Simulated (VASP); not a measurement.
The system is MgO.

```
Mg O
1.0
     0.00000    2.46485    1.60215
     2.46485    0.00000    1.60215
     2.46485    2.46485    0.00000
Mg O
1 1
Cartesian
  0.0000 0.0000 0.0000
  2.4649 2.4649 1.6022
```

This cell differs from its parent crystal: ratio of the length along z to the lengths across it x 0.65, volume and fractional coordinates fixed.

Base run:

```yaml
Program: VASP 6.6.1
Functional: PBEsol
Potentials_or_basis: VASP PAW PBE potentials, release 64 (Mg, O)
Cutoff: 520 eV
k_mesh: 10 × 10 × 10
Occupations: gaussian, width 0.05 eV
Spin: no spin polarisation
```

Its results: band gap on the k mesh 3.32 eV, indirect (the least direct gap lies 0.7 meV higher); pressure 74.8 GPa.

**Question.** The run is repeated on the same cell with these changes: potentials or basis from VASP PAW PBE potentials, release 64 (Mg, O) to VASP PAW PBE potentials, release 64 (Mg_sv, O); cutoff from 520 eV to 600 eV; further incar settings from ALGO = Normal; EDIFF = 1e-07; NBANDS = 11 to ALGO = Normal; EDIFF = 1e-06; NBANDS = 15; valence electrons from 8 to 16. What comes out?

**Answer.** Band gap on the k mesh 3.33 eV, indirect (the least direct gap lies 0.8 meV higher); pressure 72.0 GPa.

Caveats: the PAW data sets were made with another functional, which shifts forces and pressure a little; the cutoff is under 1.25 times the usual one of these potentials, so pressure, stress and relaxed cells hold a basis-set (Pulay) error (some runs).


Refining the calculation:

There is a fault in the input of one of the VASP runs behind these results (MgO, PBEsol, 10×10×10 mesh, Mg_sv). ENCUT = 600 eV leaves little margin over the default cutoff (ENMAX) of the Mg_sv potential. An incomplete basis shows most in the stress, where it acts as a false pressure (Pulay stress), and so also in a relaxed cell. The usual choice for stresses is about 1.3 times the largest ENMAX.

The run was repeated with this line in the INCAR, and nothing else changed:

```
ENCUT = 650
```

|  | first run | second run |
| --- | --- | --- |
| pressure (GPa) | 72.02 | 71.56 |
| gap on the k mesh (eV) | 3.33 | 3.33 |

With the change the pressure falls by 0.46 GPa. As far as this setting goes, the second run's values are the better ones. The other settings and the input cell are as before, and weren't tested.

Both runs used VASP 6.6.1, the later one in a build with local bug fixes that don't change this comparison. The second took 18 s on one core of an Intel Xeon 6975P-C, on a shared host.

The runs were launched with `mpirun -np 1 vasp_std > vasp.out`.
